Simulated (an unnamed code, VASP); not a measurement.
# Cross-check of GeF2 between VASP and the unnamed code

Wanted: the spread between two codes on one cell, functional and k mesh. The cell is taken from a series of runs on this material, whose earlier steps may have relaxed, scaled, displaced or heated it; both programs get it as it stands.

Main program and level: unnamed code; plane waves, with VASP 6.6.1 beside it; PBE.

**1. The starting structure**

The cell holds 3 atoms: 1 Ge and 2 F. Its edges and angles: a = 3.593 Å, b = 3.566 Å, c = 27.600 Å, α = 90.0°, β = 90.0°, γ = 120.2°. Vacuum lies along c.

As a file:

```cif
data_structure
_symmetry_space_group_name_H-M 'P 1'
_symmetry_Int_Tables_number 1
_cell_length_a 3.5932
_cell_length_b 3.5663
_cell_length_c 27.6000
_cell_angle_alpha 90.000
_cell_angle_beta 90.000
_cell_angle_gamma 120.250
_cell_volume 305.52
loop_
_atom_site_label
_atom_site_type_symbol
_atom_site_fract_x
_atom_site_fract_y
_atom_site_fract_z
_atom_site_occupancy
Ge1 Ge 0.00000 0.00000 0.36232 1
F2 F 0.33367 0.66735 0.39815 1
F3 F 0.66633 0.33265 0.32648 1
```

**2. The unnamed code: zone-centre phonons, PBE, pair 1**

The unnamed code runs on its PAW soft_1 files.

Second derivatives magnify differences that forces hide, and they need a tight electronic threshold.

Contents of input.yaml:

```yaml
crystal:
  lattice:
    - [3.5931813012, 0.0, 0.0]
    - [-1.7965906506, 3.0806684244, 0.0]
    - [0.0, 0.0, 27.6]
  atoms:
    - { symbol: Ge, position: [0.0, 0.0, 0.3623188406] }
    - { symbol: F, position: [0.3336725825, 0.6673451651, 0.3981538] }
    - { symbol: F, position: [0.6663274175, 0.3326548349, 0.3264838812] }
  periodic: [true, true, false]
kpoints:
  mp_grid: { grid: [9, 9, 1] }
hamiltonian:
  xc: pbe
  pseudopotentials: { kind: paw, paw: { folder: soft_1 } }
scf:
  occupations: { method: fixed }
output:
  eigenvalues: true
phonons:
  method: dfpt
```

Launch:

```bash
> dft run input.yaml --threads 4 --pin off --max-ram 16384MiB --backend cpu --events-out ev --progress --plain --runs-dir out
```

Numbers of over 12 decimals in the logs are rounded to 6 here.

Output:

```text
Warning: crystal.symmetry: narrowed to the stabiliser of the run's FFT grids — unitary ops 4 → 2. A phonons.method: dfpt run fills in the rows of the dynamical matrix that it does not solve by its symmetry operations, which is exact only for operations that map its FFT grids onto themselves: filled in by any other, the frequencies could depend on the order in which like atoms are typed, or, by more than the grids' own error, on where the crystal sits among the grids' points. Excluded: 2 operations. The run can therefore solve more perturbations, solve them on more k-points, or both, and cost more. [rest of the remark cut]
Engine: dft, aarch64-unknown-linux-gnu
Pseudopotentials: kind: paw
Pseudopotential: Ge, paw, valence charge 14, recommended cutoff 420 eV (normal), soft_1/Ge.paw
Pseudopotential: F, paw, valence charge 7, recommended cutoff 420 eV (normal), soft_1/F.paw
Functional definition: PBE
  parameter kappa = 0.804
  parameter beta = 0.066725
  exchange = pbe_x(kappa = kappa, mu = beta*pi^2/3)
  correlation = pbe_c(beta = beta)
Crystal: 3 atoms, lattice volume = 305.515 Å³
Basis set: ecut = 420 eV, 5893 PW (Γ), exchange–correlation on 60×60×384 points (8 copies of the dense FFT grid, shifted against one another)
Bands: 18, of which v1, the nominal top of the filled ones, is band 14 counted from 1 (13 counted from 0)
Symmetry: 4 space group operations
k-points: 25 of 81 (irreducible under 2 space group operations, time reversal used)
Non-local potential: Ge, projectors of the file, l = 0: 2, l = 1: 2, l = 2: 3, l = 3: 1
Non-local potential: F, projectors of the file, l = 0: 2, l = 1: 2, l = 2: 1
PAW form: soft (Blöchl's): semilocal exchange-correlation on the pseudo side does not see the compensation charge
PAW one-centre angular grid: Ge, 590 points (default); XC on 64 Gauss nodes
PAW one-centre angular grid: F, 110 points (default); XC on 64 Gauss nodes
Initial density: superposition of atomic densities (neutral atoms: chi_scale 0, normalization atom)
Initial wavefunctions: pseudopotential atomic-orbital guess
Functional: x = pbe(κ = 0.804, μ = 0.219515), c = pbe(β = 0.066725)
SCF iter   1: F=—  HF=-5913.464727 eV  |F-HF|=—  |Δ(HF+E_count)|=         —  Δρ=4.40e-2  dr2=5.93e0  ethr=3.10e-3  ⟨swp⟩=4.8  Hψ=1919  notcnv=0  defer=47
preconditioner: auto → none  [insulator: Δε(μ)=3.794 eV  Ē_g=20.170 eV  n_scr=16 (ndim 8)  ℏωp=11.2 eV  f_vac=0.817  ε∞_Penn≈1.3]
SCF iter   2: F=—  HF=-5912.326400 eV  |F-HF|=—  |Δ(HF+E_count)|=    1.14e0  Δρ=3.83e-2  dr2=2.34e0  ethr=3.10e-3  ⟨swp⟩=4.0  Hψ=1198  notcnv=0  defer=48
SCF iter   3: F=—  HF=-5911.742412 eV  |F-HF|=—  |Δ(HF+E_count)|=   5.84e-1  Δρ=5.74e-3  dr2=9.56e-2  ethr=3.10e-3  ⟨swp⟩=2.8  Hψ=1009  notcnv=0  defer=45
SCF iter   4: F=—  HF=-5911.730959 eV  |F-HF|=—  |Δ(HF+E_count)|=   1.15e-2  Δρ=3.21e-3  dr2=2.65e-2  ethr=3.41e-4  ⟨swp⟩=4.2  Hψ=1110  notcnv=0  defer=49
SCF iter   5: F=—  HF=-5911.724226 eV  |F-HF|=—  |Δ(HF+E_count)|=   6.73e-3  Δρ=8.84e-4  dr2=1.87e-3  ethr=9.46e-5  ⟨swp⟩=2.4  Hψ=661  notcnv=0  defer=49
SCF iter   6: F=—  HF=-5911.723888 eV  |F-HF|=—  |Δ(HF+E_count)|=   3.38e-4  Δρ=3.01e-4  dr2=2.39e-4  ethr=6.67e-6  ⟨swp⟩=3.0  Hψ=836  notcnv=0  defer=50
SCF iter   7: F=—  HF=-5911.723833 eV  |F-HF|=—  |Δ(HF+E_count)|=   5.52e-5  Δρ=8.19e-5  dr2=1.84e-5  ethr=8.52e-7  ⟨swp⟩=2.4  Hψ=641  notcnv=0  defer=48
SCF iter   8: F=—  HF=-5911.723829 eV  |F-HF|=—  |Δ(HF+E_count)|=   3.34e-6  Δρ=6.69e-6  dr2=1.49e-7  ethr=6.59e-8  ⟨swp⟩=2.3  Hψ=700  notcnv=0  defer=48
SCF iter   9: F=—  HF=-5911.723883 eV  |F-HF|=—  |Δ(HF+E_count)|=   5.38e-5  Δρ=1.35e-6  dr2=4.26e-9  ethr=5.33e-10  ⟨swp⟩=3.3  Hψ=928  notcnv=0  defer=44
SCF iter  10: F=-5911.723883 eV  HF=-5911.723883 eV  |F-HF|=9.09e-12  |Δ(HF+E_count)|=   2.56e-9  Δρ=2.32e-7  dr2=5.76e-11  ethr=1.00e-12  ⟨swp⟩=15.7  Hψ=4693  notcnv=0
SCF 1 converged in 10 iterations: F = -5911.723883 eV  dr2 = 5.76e-11
  greatest PAW one-centre occupation: 0.999 electrons in one spin orbital (limit 2), on the Ge atom at site 0 (counted from 0), in its partial waves of l = 2
DFPT response loops at Γ: preconditioner auto → none (the input reference at scf.mixing.eps_inf says where Resta's filter doesn't serve); β = 0.50; Broyden in place of MSR1
SCF converged after 10 iterations
Free energy (F): -5911.723883 eV
Harris-Foulkes:  -5911.723883 eV  (|F-HF|=9.09e-12)
Internal energy: -5911.723883 eV  (E = F + TS)
E sigma→0 (E₀):  -5911.723883 eV
Fermi energy:    -6.880577 eV
--- Per-component energies (eV) ---
  E_band       = -568.701526
  E_kinetic    = 482.855475
  E_local      = -41457.151729  (includes V_loc(G=0)·N_el)
  E_nonlocal   = 382.796571
  E_hartree    = 20350.249682
  E_xc         = -225.759720
  E_vxc        = -261.926759  (∫ρ·V_xc dr)
  E_paw        = -2411.009049  (= ΣΔE_a)
  E_vpaw       = -415.776360  (= ΣTr[D̂ρ^β])
  E_aug_tail   = 0.001423  (compensation charges beyond the density's cutoff)
  E_ewald      = 16966.293463
  E_smearing   = -0.000000  (= −TS)
  E_closure    = -0.000000  (closes the sum)
  Σ components = -5911.723883   (vs F -5911.723883, Δ=0.00e0)
--- Band table (eV; the first three rows and the last of 25) ---
  k-point 0: bands = [... 10 lower, -10.2541, -10.2418, -9.6327, -8.8221, -4.1974, -0.4838, -0.4124, -0.3906]
  k-point 1: bands = [... 10 lower, -10.1935, -10.1064, -9.5743, -8.5351, -3.9677, -0.9293 (-0.9293°), -0.3929, -0.0691]
  k-point 2: bands = [... 10 lower, -10.1854, -10.0041, -9.5364, -7.9737, -3.4406, -1.5256, -0.1750, 0.4722]
  k-point 24: bands = [... 10 lower, -10.3858, -9.8426, -9.5434, -7.2220, -2.3953, -1.8672, -0.2217, 1.7901]
  ° read free of the cell's end (the report's vacuum.weakly_bound_levels)
--- Phonons (Γ-DFPT): 9 representative perturbations + reference, on 25 of 81 k-points (Σ response iterations 38) ---
  ASR residual: 2.343e-4 → 0.000e0 eV/Å²; symmetrization residual: 2.882e-6 eV/Å²
  The last average, over the group as it would stand without the narrowing to the FFT grids, took up to 4.672e-6 eV/Å² of the zone centre's force constants
  ASR residual per site (eV/Å²): 1.17e-4 2.33e-4 2.34e-4
  Γ frequencies (cm⁻¹): -162.85 -160.69 0.00 0.00 0.00 210.69 214.44 258.65 288.87
  non-analytic LO–TO correction: not included (Born effective charges unavailable; polar crystals: no LO–TO splitting at Γ)
```

Wall time 37 s (4 threads of Arm Neoverse V1, shared host); peak memory 1 GiB.

(Continued in part 2 of 3.)

[Lines on the potential files, build, host, timing and source positions are cut from VASP's logs without a mark.]

[Logs are printed without paths, hosts, clocks, repeated set-up lines and the standing remarks that a program may print on its own settings, such as how far it seeks lower states.]

[Hosts, paths, dates, database ids (printed as entryN), source tags and the programs' standing remarks are cut or masked in the printed files.]

[VASP runs that did not converge can be left out without a line of their own.]
